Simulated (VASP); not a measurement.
# SnO2 (P4_2/mnm) in VASP: notebook, part 2 of 2

VASP 6.6.1. Earlier steps stand in the parts before.

## Step 3: Dielectric tensor, r2SCAN

This run uses another cell than the first one, of 12.09 Å³/atom.

File INCAR:

```
SYSTEM = SnO2
PREC     = Accurate       ! precision mode
ENCUT    = 520            ! plane-wave cutoff, eV
EDIFF    = 1E-8           ! SCF threshold, eV
ISMEAR   = 0              ! smearing method
SIGMA    = 0.01           ! smearing width, eV
LREAL    = .False.        ! projectors in reciprocal space
LASPH    = .True.         ! aspherical terms in the spheres
NELM     = 60             ! most SCF steps
ALGO     = Normal         ! electronic algorithm
ISIF     = 2              ! what is computed and relaxed
LWAVE    = .False.        ! write WAVECAR
LCHARG   = .False.        ! write CHGCAR
METAGGA  = R2SCAN         ! meta-GGA
LMIXTAU  = .True.       
LCALCEPS = .True.
```

File KPOINTS:

```
Automatic mesh
0
Gamma
  4 4 6
  0 0 0
```

File POSCAR:

```
SnO2
1.0
    4.7605737245      0.0000000000      0.0000000000
    0.0000000000      4.7605737245      0.0000000000
    0.0000000000      0.0000000000      3.2000802711
Sn O
2 4
Direct
    0.0000000000      0.0000000000      0.0000000000
    0.5000000000      0.5000000000      0.5000000000
    0.3058781125      0.3058781125      0.0000000000
    0.1941218875      0.8058781125      0.5000000000
    0.8058781125      0.1941218875      0.5000000000
    0.6941218875      0.6941218875      0.0000000000
```

Potentials or basis: VASP PAW PBE potentials, release 64 (Sn_d, O).

Launch:

```bash
> cat potpaw_PBE.64/Sn_d/POTCAR potpaw_PBE.64/O/POTCAR > POTCAR
> mpirun -np 1 vasp_std > vasp.out
```

OUTCAR:

```text
SYSTEM = SnO2
   PREC = Accurate
   ENCUT = 520
   EDIFF = 1E-8
   ISMEAR = 0
   LREAL = .False.
   LASPH = .True.
   NELM = 60
   ISIF = 2
   METAGGA = R2SCAN

 ion  position               nearest neighbor table
   1  0.000  0.000  0.000-   3 2.06   6 2.06   5 2.07   4 2.07   4 2.07   5 2.07   2 3.73   2 3.73
                             2 3.73   2 3.73   2 3.73   2 3.73   2 3.73   2 3.73
   2  0.500  0.500  0.500-   4 2.06   5 2.06   3 2.07   6 2.07   3 2.07   6 2.07   1 3.73   1 3.73
                             1 3.73   1 3.73   1 3.73   1 3.73   1 3.73   1 3.73
   3  0.306  0.306  0.000-   1 2.06   2 2.07   2 2.07
   4  0.194  0.806  0.500-   2 2.06   1 2.07   1 2.07
   5  0.806  0.194  0.500-   2 2.06   1 2.07   1 2.07
   6  0.694  0.694  0.000-   1 2.06   2 2.07   2 2.07

  LATTYP: Found a simple tetragonal cell.
 ALAT       =     4.7605737245
 C/A-ratio  =     0.6722047502

  Lattice vectors:

 A1 = (   4.7605737245,   0.0000000000,   0.0000000000)
 A2 = (   0.0000000000,   4.7605737245,   0.0000000000)
 A3 = (   0.0000000000,   0.0000000000,   3.2000802711)

Analysis of symmetry for initial positions (statically):
=====================================================================
 Subroutine PRICEL returns:
 Original cell was already a primitive cell.

 Routine SETGRP: Setting up the symmetry group for a
 simple tetragonal supercell.

 Subroutine GETGRP returns: Found 16 space group operations
 (whereof  8 operations were pure point group operations)
 out of a pool of 16 trial point group operations.

The static configuration has the point symmetry D_2h.
 The point group associated with its full space group is D_4h.

Analysis of symmetry for dynamics (positions and initial velocities):
=====================================================================
 Subroutine PRICEL returns:
 Original cell was already a primitive cell.

 Routine SETGRP: Setting up the symmetry group for a
 simple tetragonal supercell.

 Subroutine GETGRP returns: Found 16 space group operations
 (whereof  8 operations were pure point group operations)
 out of a pool of 16 trial point group operations.

The dynamic configuration has the point symmetry D_2h.
 The point group associated with its full space group is D_4h.

 Subroutine INISYM returns: Found 16 space group operations
 (whereof  8 operations are pure point group operations),
 and found     1 'primitive' translations

----------------------------------------------------------------------------------------

                                     Primitive cell

  volume of cell :      72.5236

  direct lattice vectors                    reciprocal lattice vectors
     4.760573725  0.000000000  0.000000000     0.210058715  0.000000000  0.000000000
     0.000000000  4.760573725  0.000000000     0.000000000  0.210058715  0.000000000
     0.000000000  0.000000000  3.200080271     0.000000000  0.000000000  0.312492161

  length of vectors
     4.760573725  4.760573725  3.200080271     0.210058715  0.210058715  0.312492161

  position of ions in fractional coordinates (direct lattice)
     0.000000000  0.000000000  0.000000000
     0.500000000  0.500000000  0.500000000
     0.305878112  0.305878112  0.000000000
[... 109 lines left out ...]
   LHFCALC =     F    Hartree Fock is set to
   AEXX    =    0.0000 exact exchange contribution
   IVDW    =     0    specifies the selected vdW correction
   LEPSILON=     F    determine dielectric tensor
   LRPA    =     F    only Hartree local field effects (RPA)
   LRPA       =     F
 non-spin polarized calculation
 Gauss-broadening in eV      SIGMA  =   0.01
  energy-cutoff  :      520.00
  volume of cell :       72.52
 maximum number of plane-waves:      1992
 NGX is ok and might be reduce to    36
   NGX = 17   NGY = 17   NGZ = 11

 Total electronic dipole moment: p[elc]=(     4.77206    -4.76057    -3.20008 ) |e| Angst

 number of electron      52.0000003 magnetization

 Free energy of the ion-electron system (eV)
  ---------------------------------------------------
  ext. energy  EPLUGINS =         0.00000000
  ---------------------------------------------------
  free energy    TOTEN  =       -84.59686398 eV

  energy without entropy =      -84.59686398  energy(sigma->0) =      -84.59686398

 E-fermi :   5.6278     XC(G=0): -11.9690

 val. band max:        5.5571987772   @ k =   0.0000   0.0000   0.0000
 cond. band min:   10000.0000000000   @ k =   0.0000   0.0000   0.0000
 fundamental gap:   9994.4428012228
 Fermi energy:         5.6278474065

 k-point     1 :       0.0000    0.0000    0.0000
  band No.  band energies     occupation
      1     -16.1808      2.00000
      2     -15.2679      2.00000
      3     -14.9676      2.00000
      4     -14.9676      2.00000
      5     -14.9453      2.00000
      6     -14.9063      2.00000
[... 805 lines left out ...]
     30   10000.0000      0.00000
     31   10000.0000      0.00000

------------------------ aborting loop because EDIFF is reached ----------------------------------------

            Ionic dipole moment: p[ion]=(   -33.32402   -33.32402   -41.60104 ) |e| Angst

 Total electronic dipole moment: p[elc]=(     4.76057     4.76057    -3.18727 ) |e| Angst

 MACROSCOPIC STATIC DIELECTRIC TENSOR (including local field effects)
 ------------------------------------------------------
           3.865470    -0.000000     0.000000
           0.000000     3.865470     0.000000
           0.000000     0.000000     4.196373
 ------------------------------------------------------

 PIEZOELECTRIC TENSOR (including local field effects) (e Angst)
          XX          YY          ZZ          XY          YZ          ZX
  --------------------------------------------------------------------------------
  x     0.00000     0.00000     0.00000     0.00000     0.00000     0.00000
  y     0.00000     0.00000     0.00000     0.00000     0.00000     0.00000
  z     0.00000     0.00000     0.00000     0.00000     0.00000     0.00000

 PIEZOELECTRIC TENSOR (including local field effects) (C/m^2)
          XX          YY          ZZ          XY          YZ          ZX
  --------------------------------------------------------------------------------
  x     0.00000     0.00000     0.00000     0.00000     0.00000     0.00000
  y     0.00000     0.00000     0.00000     0.00000     0.00000     0.00000
  z     0.00000     0.00000     0.00000     0.00000     0.00000     0.00000

 BORN EFFECTIVE CHARGES (including local field effects) (in |e|, cummulative output)
 ---------------------------------------------------------------------------------
 ion    1
    1     4.07967     0.40331     0.00000
    2     0.40331     4.07967     0.00000
    3     0.00000     0.00000     4.44238
 ion    2
    1     4.07967    -0.40331     0.00000
    2    -0.40331     4.07967     0.00000
    3     0.00000     0.00000     4.44238
 ion    3
    1    -2.03984    -0.66286     0.00000
    2    -0.66286    -2.03984     0.00000
    3     0.00000     0.00000    -2.22119
 ion    4
    1    -2.03984     0.66286     0.00000
    2     0.66286    -2.03984     0.00000
    3     0.00000     0.00000    -2.22119
 ion    5
    1    -2.03984     0.66286     0.00000
    2     0.66286    -2.03984     0.00000
    3     0.00000     0.00000    -2.22119
 ion    6
    1    -2.03984    -0.66286     0.00000
    2    -0.66286    -2.03984     0.00000
    3     0.00000     0.00000    -2.22119

  FORCE on cell =-STRESS in cart. coord.  units (eV):
  Direction    XX          YY          ZZ          XY          YZ          ZX
  --------------------------------------------------------------------------------------
  -------------------------------------------------------------------------------------
  Total        0.4028734      0.4028734      0.6636960      0.0000000      0.0000000      0.0000000
  in kB        8.9001983      8.9001983     14.6622408      0.0000000      0.0000000      0.0000000
  external PRESSURE =      10.8208791 kB  Pullay stress =       0.0000000 kB

 VOLUME and BASIS-vectors are now :
 -----------------------------------------------------------------------------
  energy-cutoff  :      520.00
  volume of cell :       72.52
      direct lattice vectors                 reciprocal lattice vectors
     4.760573725  0.000000000  0.000000000     0.210058715  0.000000000  0.000000000
     0.000000000  4.760573725  0.000000000     0.000000000  0.210058715  0.000000000
     0.000000000  0.000000000  3.200080271     0.000000000  0.000000000  0.312492161

 POSITION                                       TOTAL-FORCE (eV/Angst)
 -----------------------------------------------------------------------------------
      0.00000      0.00000      0.00000        -0.000000     -0.000000     -0.000000
      2.38029      2.38029      1.60004        -0.000000     -0.000000     -0.000000
      1.45616      1.45616      0.00000        -0.016674     -0.016674      0.000000
      0.92413      3.83644      1.60004         0.016674     -0.016674      0.000000
      3.83644      0.92413      1.60004        -0.016674      0.016674     -0.000000
      3.30442      3.30442      0.00000         0.016674      0.016674     -0.000000
 -----------------------------------------------------------------------------------
    total drift:                                0.000000      0.000000      0.000000

  FREE ENERGIE OF THE ION-ELECTRON SYSTEM (eV)
  ---------------------------------------------------
  free  energy   TOTEN  =       -84.5968639802 eV

  energy  without entropy=      -84.5968639802  energy(sigma->0) =      -84.59686398
```

Run time: 1.7 h. Hardware: 1 thread of Oxide Virtual Turin-like, shared host; peak memory 0.4 GiB.

What came out:

```yaml
Band_gap_on_the_k_mesh: 1.79 eV
Electronic_dielectric_tensor_diagonal: 3.87, 3.87, 4.20
Born_charges_mean_of_the_diagonal: Sn +4.20; O -2.10 e
```

Levels at points of the mesh, in eV from the valence-band top:
| k point | band 23 | band 24 | band 25 | band 26 | band 27 | band 28 | band 29 | band 30 |
| --- | --- | --- | --- | --- | --- | --- | --- | --- |
| (0.00, 0.00, 0.00) | -1.22 | -0.78 | -0.78 | 0.00 | 1.79 | 6.82 | 7.05 | 7.05 |
| (0.50, 0.00, 0.00) | -1.17 | -1.17 | -0.62 | -0.62 | 5.00 | 5.00 | 7.81 | 7.81 |
| (0.50, 0.50, 0.00) | -1.30 | -1.30 | -0.92 | -0.92 | 5.45 | 5.45 | 8.22 | 8.22 |
| (0.00, 0.00, 0.50) | -1.67 | -1.67 | -1.27 | -1.27 | 6.87 | 6.87 | 10.53 | 10.53 |
| (0.50, 0.00, 0.50) | -1.11 | -1.11 | -0.69 | -0.69 | 7.15 | 7.15 | 8.85 | 8.85 |
| (0.50, 0.50, 0.50) | -0.96 | -0.96 | -0.85 | -0.85 | 5.52 | 5.52 | 9.65 | 9.65 |

Electronic dielectric tensor:
```
3.87 0.00 0.00
0.00 3.87 0.00
0.00 0.00 4.20
```

Born effective charge tensors (e):
atom 1, Sn
```
4.08 0.40 0.00
0.40 4.08 0.00
0.00 0.00 4.44
```
atom 2, Sn
```
 4.08 -0.40  0.00
-0.40  4.08  0.00
 0.00  0.00  4.44
```
atom 3, O
```
-2.04 -0.66  0.00
-0.66 -2.04  0.00
 0.00  0.00 -2.22
```
atom 4, O
```
-2.04  0.66  0.00
 0.66 -2.04  0.00
 0.00  0.00 -2.22
```
atom 5, O
```
-2.04  0.66  0.00
 0.66 -2.04  0.00
 0.00  0.00 -2.22
```
atom 6, O
```
-2.04 -0.66  0.00
-0.66 -2.04  0.00
 0.00  0.00 -2.22
```

Dipole moments of the cell (e·Å, modulo the quantum; the electronic one includes what the last applied field induces): ionic -33.324, -33.324, -41.601; electronic 4.761, 4.761, -3.187

Caveat: the structure was generated, so it needn't be the stable form of SnO2; the PAW data sets were made with another functional, which shifts forces and pressure a little; spin-orbit coupling is left out, which moves the levels of the heavy elements.

## Step 4: Dielectric tensor, r2SCAN (uniaxial z strain -2.0%)

File INCAR:

```
PREC     = Accurate       # precision mode
ENCUT    = 520            # plane-wave cutoff, eV
EDIFF    = 1E-8           # SCF threshold, eV
ISMEAR   = 0              # smearing method
SIGMA    = 0.01           # smearing width, eV
LREAL    = F              # projectors in reciprocal space
LASPH    = T              # aspherical terms in the spheres
NELM     = 60             # most SCF steps
ALGO     = Normal         # electronic algorithm
ISIF     = 2              # what is computed and relaxed
LWAVE    = F              # write WAVECAR
LCHARG   = F              # write CHGCAR
METAGGA  = R2SCAN         # meta-GGA
LMIXTAU  = T            
LCALCEPS = T
```

File KPOINTS:

```
Automatic mesh
0
Gamma
  4 4 6
```

File POSCAR:

```
SnO2
1.0
    4.7605737245      0.0000000000      0.0000000000
    0.0000000000      4.7605737245      0.0000000000
    0.0000000000      0.0000000000      3.1360786656
Sn O
2 4
Direct
    0.0000000000      0.0000000000      0.0000000000
    0.5000000000      0.5000000000      0.5000000000
    0.3049400479      0.3049400479      0.0000000000
    0.1950599521      0.8049400479      0.5000000000
    0.8049400479      0.1950599521      0.5000000000
    0.6950599521      0.6950599521      0.0000000000
```

Potentials or basis: VASP PAW PBE potentials, release 64 (Sn_d, O).

Launch:

```bash
> cat potpaw_PBE.64/Sn_d/POTCAR potpaw_PBE.64/O/POTCAR > POTCAR
> mpirun -np 1 vasp_std > vasp.out
```

OUTCAR:

```text
PREC = Accurate
   ENCUT = 520
   EDIFF = 1E-8
   ISMEAR = 0
   LREAL = F
   LASPH = T
   NELM = 60
   ISIF = 2
   METAGGA = R2SCAN

 ion  position               nearest neighbor table
   1  0.000  0.000  0.000-   4 2.05   5 2.05   4 2.05   5 2.05   3 2.05   6 2.05   2 3.71   2 3.71
                             2 3.71   2 3.71   2 3.71   2 3.71   2 3.71   2 3.71
   2  0.500  0.500  0.500-   3 2.05   6 2.05   3 2.05   6 2.05   5 2.05   4 2.05   1 3.71   1 3.71
                             1 3.71   1 3.71   1 3.71   1 3.71   1 3.71   1 3.71
   3  0.305  0.305  0.000-   2 2.05   2 2.05   1 2.05
   4  0.195  0.805  0.500-   1 2.05   1 2.05   2 2.05
   5  0.805  0.195  0.500-   1 2.05   1 2.05   2 2.05
[... 1080 lines left out ...]
  Total        1.8508086      1.8508086      4.8869256      0.0000000      0.0000000      0.0000000
  in kB       41.7221370     41.7221370    110.1642715      0.0000000      0.0000000      0.0000000
  external PRESSURE =      64.5361818 kB  Pullay stress =       0.0000000 kB

 VOLUME and BASIS-vectors are now :
 -----------------------------------------------------------------------------
  energy-cutoff  :      520.00
  volume of cell :       71.07
      direct lattice vectors                 reciprocal lattice vectors
     4.760573725  0.000000000  0.000000000     0.210058715  0.000000000  0.000000000
     0.000000000  4.760573725  0.000000000     0.000000000  0.210058715  0.000000000
     0.000000000  0.000000000  3.136078666     0.000000000  0.000000000  0.318869552

 POSITION                                       TOTAL-FORCE (eV/Angst)
 -----------------------------------------------------------------------------------
      0.00000      0.00000      0.00000         0.000000      0.000000      0.000000
      2.38029      2.38029      1.56804         0.000000      0.000000      0.000000
      1.45169      1.45169      0.00000        -0.027006     -0.027006     -0.000000
      0.92860      3.83198      1.56804         0.027006     -0.027006     -0.000000
      3.83198      0.92860      1.56804        -0.027006      0.027006      0.000000
      3.30888      3.30888      0.00000         0.027006      0.027006      0.000000
 -----------------------------------------------------------------------------------
    total drift:                                0.000000      0.000000     -0.000000

  FREE ENERGIE OF THE ION-ELECTRON SYSTEM (eV)
  ---------------------------------------------------
  free  energy   TOTEN  =       -84.5397821851 eV

  energy  without entropy=      -84.5397821851  energy(sigma->0) =      -84.53978219
```

Run time: 70 min. Hardware: 1 thread of Oxide Virtual Turin-like, shared host; peak memory 0.4 GiB.

What came out:

- Band gap on the k mesh: 2.08 eV
- Electronic dielectric tensor (diagonal): 3.77, 3.77, 4.06
- Born charges (mean of the diagonal): Sn +4.18; O -2.09 e

Electronic dielectric tensor:
```
3.77 0.00 0.00
0.00 3.77 0.00
0.00 0.00 4.06
```

Born effective charge tensors (e):
atom 1, Sn
```
4.08 0.42 0.00
0.42 4.08 0.00
0.00 0.00 4.38
```
atom 2, Sn
```
 4.08 -0.42  0.00
-0.42  4.08  0.00
 0.00  0.00  4.38
```
atom 3, O
```
-2.04 -0.66  0.00
-0.66 -2.04  0.00
 0.00  0.00 -2.19
```
atom 4, O
```
-2.04  0.66  0.00
 0.66 -2.04  0.00
 0.00  0.00 -2.19
```
atom 5, O
```
-2.04  0.66  0.00
 0.66 -2.04  0.00
 0.00  0.00 -2.19
```
atom 6, O
```
-2.04 -0.66  0.00
-0.66 -2.04  0.00
 0.00  0.00 -2.19
```

Dipole moments of the cell (e·Å, modulo the quantum; the electronic one includes what the last applied field induces): ionic -33.324, -33.324, -40.769; electronic 4.761, 4.761, -3.124

Caveat: the cell differs from its parent crystal (uniaxial z strain -2.0%); the structure was generated, so it needn't be the stable form of SnO2; the PAW data sets were made with another functional, which shifts forces and pressure a little; spin-orbit coupling is left out, which moves the levels of the heavy elements.

## Step 5: Summary

| cell | gap on the mesh (eV) |
| --- | --- |
| a = 4.761, b = 4.761, c = 3.296 Å, 6 atoms, atomic positions A | 1.36 |
| a = 4.761, b = 4.761, c = 3.200 Å, 6 atoms, atomic positions B | 1.79 |
| a = 4.761, b = 4.761, c = 3.136 Å, 6 atoms, atomic positions C | 2.08 |

Alike in all rows: task dielectric tensor; level r2SCAN; potentials or basis VASP PAW PBE potentials, release 64 (Sn_d, O); no spin polarisation; k mesh 4 × 4 × 6; cutoff (eV) 520; smearing gaussian 0.01 eV.

Caveats: the structure was generated, so it needn't be the stable form of SnO2; the PAW data sets were made with another functional, which shifts forces and pressure a little; spin-orbit coupling is left out, which moves the levels of the heavy elements.

Total energies depend on the potentials used, so only differences within one code and one set of settings carry meaning.

Where the log of VASP gives a gap of about 10000 eV, its empty bands hold a placeholder energy. The results here don't use that gap.

A second look at the settings:

The output of some of the VASP runs behind these results holds a warning:

```
One or more components of EFIELD_PEAD are too large for comfort. In
all probability, you are too near to the onset of Zener tunneling.
Possible SOLUTIONS:
) Choose a smaller electric field.
) Use a less dense grid of k-points.
```

The finite field is too strong for this gap and k mesh. Near the onset of Zener tunnelling the polarised state is no longer stable, and the response needn't be linear. A weaker field also needs a tight EDIFF, as the signal shrinks with it.

The runs in the next table were repeated with the change shown and all else as before. The warning no longer appears. No other runs are compared here.

| run | change | quantity | first run | second run |
| --- | --- | --- | --- | --- |
| SnO2, r2SCAN, 4×4×6 mesh, input cell of 12.45 Å³ per atom; its input isn't in this part, but step 5 uses its results | EFIELD_PEAD default → 0.002 0.002 0.002 | electronic dielectric constant, mean of the diagonal | 4.18 | 4.15 |
| step 3: SnO2, r2SCAN, 4×4×6 mesh, input cell of 12.09 Å³ per atom | EFIELD_PEAD default → 0.002 0.002 0.002 | largest Born charge in size, mean of the diagonal (e) | 4.20 | 4.19 |

The values in the table hardly move, which could only be known by checking.

All runs used VASP 6.6.1, the later ones in a build with local bug fixes. The second runs took 14 min to 18 min each on one core of an Intel Xeon, on a shared host.
